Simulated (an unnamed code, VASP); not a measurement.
# C (Diamond): VASP beside the unnamed code

Aim: how closely do two programs agree when they are given the same cell, functional and k mesh?

Main program and level: unnamed code; plane waves, with VASP 6.6.1 beside it; band structure at PBE and single point at PBE.

**1. The structure**

The structure is cubic, space group Fd-3m (No. 227). The conventional cell has a = 3.567 Å, b = 3.567 Å, c = 3.567 Å, α = 90.00°, β = 90.00°, γ = 90.00°. Nearest to C lie 4 C at 1.54 Å.

As a file:

```xyz
2
Lattice="0.0000 1.7834 1.7834 1.7834 0.0000 1.7834 1.7834 1.7834 0.0000" Properties=species:S:1:pos:R:3 pbc="T T T"
C     2.6751    2.6751    2.6751
C     1.7834    1.7834    1.7834
```

**2. VASP: band structure, PBE**

Levels along a path test the potential and the projectors away from the mesh points.

Lines of VASP's logs that name or quote its potential files are left out.

Contents of INCAR:

```
SYSTEM = C
PREC = Accurate
ENCUT = 440
EDIFF = 1E-08
NELM = 100
ISMEAR = 0
SIGMA = 0.01
LREAL = .FALSE.
ALGO = Normal
GGA = PE
NBANDS = 10
LORBIT = 11
LWAVE = .TRUE.
LCHARG = .FALSE.
KPAR = 8
```

Contents of POSCAR:

```
C
1.0
    0.0000000000      1.7833700000      1.7833700000
    1.7833700000      0.0000000000      1.7833700000
    1.7833700000      1.7833700000      0.0000000000
C
2
Direct
    0.7500000000      0.7500000000      0.7500000000
    0.5000000000      0.5000000000      0.5000000000
```

Contents of KPOINTS:

```
Automatic mesh
0
Gamma
8 8 8
0 0 0
```

Contents of KPOINTS_OPT:

```
Line mode
12
Line-mode
Reciprocal
  0.00000000   0.00000000   0.00000000 GAMMA
  0.50000000   0.00000000   0.50000000 X

  0.50000000   0.00000000   0.50000000 X
  0.50000000   0.25000000   0.75000000 W

  0.50000000   0.25000000   0.75000000 W
  0.37500000   0.37500000   0.75000000 K

  0.37500000   0.37500000   0.75000000 K
  0.00000000   0.00000000   0.00000000 GAMMA

  0.00000000   0.00000000   0.00000000 GAMMA
  0.50000000   0.50000000   0.50000000 L

  0.50000000   0.50000000   0.50000000 L
  0.62500000   0.25000000   0.62500000 U

  0.62500000   0.25000000   0.62500000 U
  0.50000000   0.25000000   0.75000000 W

  0.50000000   0.25000000   0.75000000 W
  0.50000000   0.50000000   0.50000000 L

  0.50000000   0.50000000   0.50000000 L
  0.37500000   0.37500000   0.75000000 K

  0.62500000   0.25000000   0.62500000 U
  0.50000000   0.00000000   0.50000000 X
```

The projector-augmented-wave data sets are C_GW (PBE family, release 64).

Run with:

```sh
> mpirun -np 8 vasp_std
```

Numbers of over 12 decimals in the logs are rounded to 6 here.

The log of the run:

```text
[banner, memory and clock lines left out]
running    8 mpi-ranks, on    1 nodes
 distrk:  each k-point on    1 cores,    8 groups
 distr:  one band on    1 cores,    1 groups

 POSCAR found type information on POSCAR C
 POSCAR found :  1 types and       2 ions
|                                                                             |
|           W    W    AA    RRRRR   N    N  II  N    N   GGGG   !!!           |
|           W    W   A  A   R    R  NN   N  II  NN   N  G    G  !!!           |
|           W    W  A    A  R    R  N N  N  II  N N  N  G       !!!           |
|           W WW W  AAAAAA  RRRRR   N  N N  II  N  N N  G  GGG   !            |
|           WW  WW  A    A  R   R   N   NN  II  N   NN  G    G                |
|           W    W  A    A  R    R  N    N  II  N    N   GGGG   !!!           |
|                                                                             |
|     For optimal performance we recommend to set                             |
|       NCORE = 2 up to number-of-cores-per-socket                            |
|     NCORE specifies how many cores store one orbital (NPAR=cpu/NCORE).      |
|     This setting can greatly improve the performance of VASP for DFT.       |
|     The default, NCORE=1 might be grossly inefficient on modern             |
|     multi-core architectures or massively parallel machines. Do your [...]  |
|     Unfortunately you need to use the default for GW and RPA                |
|     calculations (for HF NCORE is supported but not extensively tested      |
|     yet).                                                                   |
|                                                                             |

 LDA part: xc-table for (Slater+PW92), standard interpolation
 POSCAR, INCAR and KPOINTS ok, starting setup
 FFT: planning ... GRIDC
 FFT: planning ... GRID_SOFT
 FFT: planning ... GRID
 WAVECAR not read
 entering main loop
       N       E                     dE             d eps       ncg     rms          rms(c)
DAV:   1     0.116137133578E+02    0.11614E+02   -0.44003E+03   596   0.692E+02
DAV:   2    -0.182342438263E+02   -0.29848E+02   -0.28175E+02   766   0.191E+02
DAV:   3    -0.188163115771E+02   -0.58207E+00   -0.57929E+00   712   0.201E+01
DAV:   4    -0.188179911018E+02   -0.16795E-02   -0.16794E-02   664   0.122E+00
DAV:   5    -0.188179979174E+02   -0.68157E-05   -0.68155E-05   696   0.775E-02    0.479E+00
DAV:   6    -0.183300894211E+02    0.48791E+00   -0.26583E-01   806   0.502E+00    0.263E+00
DAV:   7    -0.181636172507E+02    0.16647E+00   -0.30819E-01   826   0.518E+00    0.360E-01
DAV:   8    -0.181651540925E+02   -0.15368E-02   -0.63770E-03   612   0.836E-01    0.496E-02
DAV:   9    -0.181652198395E+02   -0.65747E-04   -0.89651E-05   762   0.110E-01    0.175E-02
DAV:  10    -0.181652360483E+02   -0.16209E-04   -0.15180E-05   614   0.391E-02    0.156E-03
DAV:  11    -0.181652363097E+02   -0.26147E-06   -0.34198E-07   752   0.602E-03    0.393E-04
DAV:  12    -0.181652363905E+02   -0.80730E-07   -0.66547E-09   608   0.102E-03    0.282E-05
DAV:  13    -0.181652363926E+02   -0.21726E-08   -0.46163E-11   338   0.852E-05
   1 F= -.18165236E+02 E0= -.18165236E+02  d E =-.457208E-59
 Start KPOINTS_OPT (optional k-point list driver)
k-point batch [1-29\120]
       N       E                     dE             ncg
DAV:   1     0.106124973157E+04   -0.95178E+04      596
DAV:   2     0.186320541599E+03   -0.87493E+03      792
DAV:   3     0.174097986588E+03   -0.12223E+02      700
DAV:   4     0.174058855662E+03   -0.39131E-01      638
DAV:   5     0.174058686951E+03   -0.16871E-03      698
DAV:   6     0.174058685901E+03   -0.10493E-05      684
DAV:   7     0.174058685893E+03   -0.83378E-08      702
[...]
k-point batch [117-120\120]
       N       E                     dE             ncg
DAV:   1     0.989792929080E+04   -0.15130E+04       80
DAV:   2     0.978980406001E+04   -0.10813E+03      116
DAV:   3     0.978812756987E+04   -0.16765E+01       92
DAV:   4     0.978812110606E+04   -0.64638E-02       98
DAV:   5     0.978812108696E+04   -0.19094E-04      104
DAV:   6     0.978812108694E+04   -0.22686E-07      104
DAV:   7     0.978812108694E+04   -0.10914E-09      104
 writing wavefunctions
```

OUTCAR, selected parts (step 2):

```text
ion  position               nearest neighbor table
   1  0.750  0.750  0.750-   2 1.54   2 1.54   2 1.54   2 1.54
   2  0.500  0.500  0.500-   1 1.54   1 1.54   1 1.54   1 1.54

  LATTYP: Found a face centered cubic cell.
 ALAT       =     3.5667400000

 Subroutine GETGRP returns: Found 48 space group operations
 (whereof 24 operations were pure point group operations)

The static configuration has the point symmetry T_d .
 The point group associated with its full space group is O_h .

 Found     29 irreducible k-points:

   k-points           NKPTS =     29   k-points in BZ     NKDIM =     29   number of bands    NBANDS=     10

   dimension x,y,z NGX =    18 NGY =   18 NGZ =   18
   dimension x,y,z NGXF=    36 NGYF=   36 NGZF=   36

   ENCUT  =  440.0 eV  32.34 Ry    5.69 a.u.   4.31  4.31  4.31*2*pi/ulx,y,z

   NELECT =       8.0000    total number of electrons

 k-points in reciprocal lattice and weights: Automatic mesh
   0.00000000  0.00000000  0.00000000       0.002
   0.12500000  0.00000000  0.00000000       0.016
   0.25000000  0.00000000  0.00000000       0.016
   0.37500000  0.00000000  0.00000000       0.016
   0.50000000  0.00000000  0.00000000       0.008
   0.12500000  0.12500000  0.00000000       0.012
   0.25000000  0.12500000  0.00000000       0.047
   0.37500000  0.12500000  0.00000000       0.047
   0.50000000  0.12500000  0.00000000       0.047
[...]
-0.37500000  0.50000000  0.12500000       0.023
  -0.25000000  0.50000000  0.25000000       0.012

 average (electrostatic) potential at core
       1 -45.3637       2 -45.3637

 E-fermi :   9.8740

 k-point     1 :       0.0000    0.0000    0.0000
  band No.  band energies     occupation
      1     -11.7117      2.00000
      2       9.7616      2.00000
      3       9.7616      2.00000
      4       9.7616      2.00000
      5      15.3547      0.00000
      6      15.3547      0.00000
      7      15.3547      0.00000
      8      23.0803      0.00000
      9      29.0581      0.00000
    ...

 k-point     2 :       0.1250    0.0000    0.0000
  band No.  band energies     occupation
      1     -11.2797      2.00000
      2       7.3575      2.00000
      3       9.1125      2.00000
      4       9.1125      2.00000
      5      16.2139      0.00000
      6      16.2139      0.00000
      7      16.6402      0.00000
      8      23.4503      0.00000
      9      29.7104      0.00000
    ...

 k-point     3 :       0.2500    0.0000    0.0000
  band No.  band energies     occupation
      1      -9.9971      2.00000
      2       3.1782      2.00000
      3       8.0195      2.00000
      4       8.0195      2.00000
      5      17.5539      0.00000
      6      17.5539      0.00000
      7      17.9062      0.00000
      8      24.3944      0.00000
      9      30.4784      0.00000
    ...

  Total       -0.2796796     -0.2796796     -0.2796796      0.0000000      0.0000000      0.0000000
  in kB      -39.5018151    -39.5018151    -39.5018151      0.0000000      0.0000000      0.0000000
  external PRESSURE =     -39.5018151 kB  Pullay stress =       0.0000000 kB

  energy-cutoff  :      440.00
  volume of cell :       11.34
      direct lattice vectors                 reciprocal lattice vectors
     0.000000000  1.783370000  1.783370000    -0.280368067  0.280368067  0.280368067
     1.783370000  0.000000000  1.783370000     0.280368067 -0.280368067  0.280368067
     1.783370000  1.783370000  0.000000000     0.280368067  0.280368067 -0.280368067

 POSITION                                       TOTAL-FORCE (eV/Angst)
 -----------------------------------------------------------------------------------
      2.67505      2.67505      2.67505         0.000000      0.000000      0.000000
      1.78337      1.78337      1.78337        -0.000000     -0.000000     -0.000000
 -----------------------------------------------------------------------------------
    total drift:                                0.000000     -0.000000      0.000000

  FREE ENERGIE OF THE ION-ELECTRON SYSTEM (eV)
  ---------------------------------------------------
  free  energy   TOTEN  =       -18.1652363926 eV

  energy  without entropy=      -18.1652363926  energy(sigma->0) =      -18.16523639

 total charge
# of ion       s       p       d       tot
------------------------------------------
    1        0.802   1.714   0.000   2.516
    2        0.802   1.714   0.000   2.516
--------------------------------------------------
tot          1.605   3.427   0.000   5.032

[... 3 further parts left out ...]
```

The run ends at a pressure of -3.95 GPa.

**3. The unnamed code: band structure, PBE**

The unnamed code runs on its default PAW (the set named soft_2) files.

The same cell, functional, mesh and smearing now go to the unnamed code, which takes its cutoff from its data sets.

Contents of input.yaml:

```yaml
crystal:
  lattice:
    - [0.0, 1.78337, 1.78337]
    - [1.78337, 0.0, 1.78337]
    - [1.78337, 1.78337, 0.0]
  atoms:
    - { symbol: C, position: [0.75, 0.75, 0.75] }
    - { symbol: C, position: [0.5, 0.5, 0.5] }
hamiltonian:
  xc: pbe
  pseudopotentials: { kind: paw }
kpoints:
  mp_grid: { grid: [8, 8, 8] }
  band_path:
    path:
      - [0.0, 0.0, 0.0]
      - [0.18182, 0.0, 0.18182]
      - [0.36364, 0.0, 0.36364]
      - [0.5, 0.0, 0.5]
      - [0.5, 0.09091, 0.59091]
      - [0.5, 0.18182, 0.68182]
      - [0.5, 0.25, 0.75]
      - [0.45455, 0.29545, 0.75]
      - [0.40909, 0.34091, 0.75]
      - [0.375, 0.375, 0.75]
      - [0.20455, 0.20455, 0.40909]
      - [0.06818, 0.06818, 0.13636]
      - [0.04545, 0.04545, 0.04545]
      - [0.22727, 0.22727, 0.22727]
      - [0.40909, 0.40909, 0.40909]
      - [0.51136, 0.47727, 0.51136]
      - [0.55682, 0.38636, 0.55682]
      - [0.60227, 0.29545, 0.60227]
      - [0.61364, 0.25, 0.63636]
      - [0.56818, 0.25, 0.68182]
      - [0.51136, 0.25, 0.73864]
      - [0.5, 0.29545, 0.70455]
      - [0.5, 0.38636, 0.61364]
      - [0.5, 0.47727, 0.52273]
      - [0.47727, 0.47727, 0.54545]
      - [0.43182, 0.43182, 0.63636]
      - [0.38636, 0.38636, 0.72727]
      - [0.60227, 0.20455, 0.60227]
      - [0.55682, 0.11364, 0.55682]
      - [0.5, 0.0, 0.5]
    npoints: 1
scf:
  occupations: { method: gaussian, width: 0.01 }
  n_extra_bands: 7
output:
  forces: true
  stress: true
  eigenvalues: true
```

Run with:

```sh
> dft run input.yaml --threads 2 --pin off --max-ram 4608MiB --backend cpu --events-out ev --progress --plain --runs-dir out
```

The log of the run:

```text
scf.n_extra_bands = 7 over 4 filled bands (N_el = 8.0): the run solves 11 bands
Engine: dft, aarch64-unknown-linux-gnu
Pseudopotentials: kind: paw
Pseudopotential: C, paw, valence charge 4, recommended cutoff 420 eV (normal), C.paw
Functional definition: PBE
  parameter kappa = 0.804
  parameter beta = 0.066725
  exchange = pbe_x(kappa = kappa, mu = beta*pi^2/3)
  correlation = pbe_c(beta = beta)
Crystal: 2 atoms, lattice volume = 11.344 Å³
Basis set: ecut = 420 eV, 229 PW (Γ), exchange–correlation on 36×36×36 points (8 copies of the dense FFT grid, shifted against one another)
Bands: 11, of which v1, the nominal top of the filled ones, is band 4 counted from 1 (3 counted from 0)
Symmetry: 48 space group operations
Space group: Fd-3m (ITA 227), of the structure as read, at distance tolerance 2.2e-5 Å
k-points: 29 of 512
Non-local potential: C, projectors of the file, l = 0: 2, l = 1: 2, l = 2: 1
PAW form: soft (Blöchl's): semilocal exchange-correlation on the pseudo side does not see the compensation charge
PAW one-centre angular grid: C, 110 points (default); XC on 64 Gauss nodes
Initial density: superposition of atomic densities (neutral atoms: chi_scale 0, normalization atom), corrected by the library's trained network
Initial wavefunctions: pseudopotential atomic-orbital guess
Functional: x = pbe(κ = 0.804, μ = 0.219515), c = pbe(β = 0.066725)
SCF iter   1: F=—  HF=-501.614511 eV  |F-HF|=—  |Δ(HF+E_count)|=         —  Δρ=1.71e-3  dr2=7.97e-5  ethr=1.77e-3  ⟨swp⟩=5.5  Hψ=1810  notcnv=0
preconditioner: auto → none  [insulator: Δε(μ)=4.149 eV  Ē_g=24.996 eV  σ=0.010 eV  W_gap=1.00  n_scr=0 (ndim 8)  ℏωp=31.2 eV  f_vac=0.000  D(μ)=0.00/eV (n_scr^D=0)  ε∞_Penn≈2.6]
SCF iter   2: F=—  HF=-501.614572 eV  |F-HF|=—  |Δ(HF+E_count)|=   6.12e-5  Δρ=9.52e-4  dr2=3.32e-5  ethr=9.97e-7  ⟨swp⟩=2.1  Hψ=785  notcnv=0  defer=68
SCF iter   3: F=—  HF=-501.614622 eV  |F-HF|=—  |Δ(HF+E_count)|=   4.98e-5  Δρ=2.86e-4  dr2=6.60e-6  ethr=4.15e-7  ⟨swp⟩=2.0  Hψ=501  notcnv=0  defer=68
SCF iter   4: F=—  HF=-501.614620 eV  |F-HF|=—  |Δ(HF+E_count)|=   1.99e-6  Δρ=1.05e-4  dr2=8.99e-7  ethr=8.26e-8  ⟨swp⟩=1.6  Hψ=307  notcnv=0  defer=68
iter 5 did not close the SCF: its close was put off for the readings that it lacked (scf_convergence_deferred on its scf_iter line)
SCF iter   5: F=-501.614620 eV  HF=-501.614620 eV  |F-HF|=9.59e-11  |Δ(HF+E_count)|=   3.23e-7  Δρ=4.36e-6  dr2=1.87e-9  ethr=1.12e-8  ⟨swp⟩=2.0  Hψ=366  notcnv=0  defer=68
SCF iter   6: F=-501.614620 eV  HF=-501.614620 eV  |F-HF|=8.78e-11  |Δ(HF+E_count)|=  2.47e-10  Δρ=1.69e-6  dr2=2.71e-10  ethr=2.34e-11  ⟨swp⟩=3.9  Hψ=1285  notcnv=0
SCF 1 converged in 6 iterations: F = -501.614620 eV  dr2 = 2.71e-10
  greatest PAW one-centre occupation: 0.644 electrons in one spin orbital (limit 2), on the C atom at site 1 (counted from 0), in its partial waves of l = 0
NSCF: frozen V_eff on 30 k-points
SCF converged after 6 iterations
Free energy (F): -501.614620 eV
Harris-Foulkes:  -501.614620 eV  (|F-HF|=8.78e-11)
Internal energy: -501.614620 eV  (E = F + TS)
E sigma→0 (E₀):  -501.614620 eV
Fermi energy:    15.386854 eV
--- Per-component energies (eV) ---
  E_band       = 34.709952
  E_kinetic    = 184.543321
  E_local      = -122.406116  (includes V_loc(G=0)·N_el)
  E_nonlocal   = 53.314115
  E_hartree    = 26.771047
  E_xc         = -97.431299
  E_vxc        = -120.956974  (∫ρ·V_xc dr)
  E_paw        = -198.444343  (= ΣΔE_a)
  E_vpaw       = -13.326656  (= ΣTr[D̂ρ^β])
  E_aug_tail   = 0.000018  (compensation charges beyond the density's cutoff)
  E_ewald      = -347.961363
  E_smearing   = -0.000000  (= −TS)
  E_closure    = -0.000000  (closes the sum)
  Σ components = -501.614620   (vs F -501.614620, Δ=0.00e0)
--- Forces (eV/Å), atoms counted from 1 ---
  atom   1  C      0.00000000    -0.00000000     0.00000000
  atom   2  C      0.00000000    -0.00000000    -0.00000000
  max |Σ_I F_I| component: 1.11e-16 eV/Å
--- Stress (GPa, compression-positive) ---
        1.788837       0.000000      -0.000000
       -0.000000       1.788837      -0.000000
       -0.000000       0.000000       1.788837
  P = ⅓ Tr σ = 1.7888 GPa (17.888 kbar)
--- Band table (eV; the first three rows and the last of 29) ---
  k-point 0: bands = [-8.1623, 13.3169, 13.3169, 13.3169, 18.9107, 18.9107, 18.9107, 26.5949, ... 3 higher]
  k-point 1: bands = [-7.7303, 10.9000, 12.6636, 12.6636, 19.7686, 19.7686, 20.1938, 26.9668, ... 3 higher]
  k-point 2: bands = [-6.4476, 6.7233, 11.5668, 11.5668, 21.1105, 21.1105, 21.4552, 27.9172, ... 3 higher]
  k-point 28: bands = [1.3399, 1.3399, 4.9895, 4.9895, 23.9399, 23.9399, 25.6204, 25.6204, ... 3 higher]
```

Wall time 0.71 s (2 threads of Arm Neoverse N1, shared host); peak memory 0.23 GiB.

Reading the cycles: dr2 is the Hartree energy of the density residual (eV), the measure of convergence; HF is the Harris–Foulkes estimate of the energy, which meets the free energy F at convergence.

**4. Side by side**

Known differences besides the potentials themselves: the cutoff is 420 eV in the unnamed code and 440 eV in VASP; VASP leaves aspherical gradient terms in its spheres out (LASPH is not set), the unnamed code keeps them. Total energies have different zeros and are not compared.

The two programs side by side:

```csv
quantity,unnamed code,VASP,difference
gap over the path points (eV),4.136,4.130,+0.005
```

Levels at points of the path, from each program's valence-band top (eV; 3 filled, then empty):

```csv
k (reciprocal lattice),unnamed code,VASP
0.000 0.000 0.000,0.00 0.00 0.00 5.59 5.59 5.59,0.00 0.00 0.00 5.59 5.59 5.59
0.182 0.000 0.182,-2.88 -2.88 -2.62 4.84 9.48 9.48,-2.87 -2.87 -2.61 4.84 9.49 9.49
0.364 0.000 0.364,-8.20 -5.64 -5.64 4.14 6.99 14.84,-8.20 -5.63 -5.63 4.13 6.99 14.85
0.500 0.000 0.500,-12.77 -6.31 -6.31 4.77 4.77 16.80,-12.76 -6.29 -6.29 4.76 4.76 16.81
0.500 0.091 0.591,-12.58 -6.91 -6.91 5.95 5.95 16.17,-12.57 -6.89 -6.89 5.94 5.94 16.18
0.500 0.182 0.682,-12.15 -7.97 -7.97 8.75 8.75 14.05,-12.15 -7.96 -7.96 8.75 8.75 14.06
0.500 0.250 0.750,-11.98 -8.33 -8.33 10.62 10.62 12.30,-11.97 -8.31 -8.31 10.63 10.63 12.32
0.455 0.295 0.750,-11.66 -8.91 -7.15 8.38 10.85 13.03,-11.66 -8.90 -7.14 8.38 10.86 13.04
0.409 0.341 0.750,-11.71 -9.24 -5.79 6.26 10.77 14.03,-11.70 -9.23 -5.77 6.26 10.78 14.04
0.375 0.375 0.750,-11.74 -9.32 -5.37 5.68 10.74 14.36,-11.73 -9.31 -5.36 5.68 10.75 14.37
```

Among the levels compared at these points, filled levels agree within 23 meV and empty ones within 15 meV. Not compared: the pressure (VASP's GW data sets at this cutoff don't carry it).

**5. What the set-up changes**

Further runs change the set-up of one program: the unnamed code's method, potentials or start, or VASP's data sets, cutoff or form of LDA. The table gives the unnamed code less VASP for each quantity, since a change that brings one quantity closer may part another.

| run | gap over the path points (eV) |
| --- | --- |
| as above | 0.0053 |
| unnamed code's all-electron LAPW method | 0.0064 |
| unnamed code's larger PAW set (cutoff 800 eV) | 0.0058 |
| norm-conserving potentials (cutoff 1116 eV) | 0.0094 |

Wall times of the further runs, in the table's order: the unnamed code 3.6 s, the unnamed code 1.4 s and the unnamed code 1.3 s, on 2 threads of Arm Neoverse N1, shared host.

**Rerun: too low a cutoff for the pressure**

VASP's single point in step 2 has ENCUT = 440 eV. The stress converges more slowly with the cutoff than energy differences do. VASP takes it at a fixed set of plane waves, and what an incomplete set leaves out, the Pulay stress, makes the pressure too low and a relaxed cell too small. VASP doesn't warn of that.

Below, "first run" is VASP's single point in step 2. The reruns raise the cutoff. Changes from the first run's INCAR to the rerun's:

```diff
-ENCUT = 440
+ENCUT = 700
```

The runs side by side:

| run | ENCUT (eV) | pressure (GPa) | gap (eV) |
| --- | --- | --- | --- |
| first run | 440 | -3.95 | 4.130 |
| the same again | 440 | -3.95 | 4.130 |
| test | 570 | 1.63 | 4.130 |
| rerun | 700 | 1.54 | 4.131 |

The last two rows agree within 0.001 eV and 0.10 GPa, so the tabulated values have converged to about that. The first run was on 8 MPI ranks of Intel Xeon 6975P-C (Granite Rapids), shared host. The later ones used another build of VASP 6.6.1, on AMD EPYC (Zen 3 and Zen 4) in virtual machines on shared hosts, so their times compare only roughly.

The following had the same fault, and got the rerun's setting too:

| run | quantity | first | rerun |
| --- | --- | --- | --- |
| PBE single point, POSCAR's first vector 2.547 Å (log not printed here) | pressure (GPa) | -16.03 | -10.77 |

The pressure goes from -3.95 to 1.54 GPa. This run's gap moves by 0.5 meV. The new pressure replaces the first one wherever that is printed or used.

(Part 1 of 2 ends here.)

[Lines on the potential files, build, host, timing and source positions are cut from VASP's logs without a mark.]

[Logs are printed without paths, hosts, clocks, repeated set-up lines and the standing remarks that a program may print on its own settings, such as how far it seeks lower states.]

[Hosts, paths, dates, database ids (printed as entryN), source tags and the programs' standing remarks are cut or masked in the printed files.]
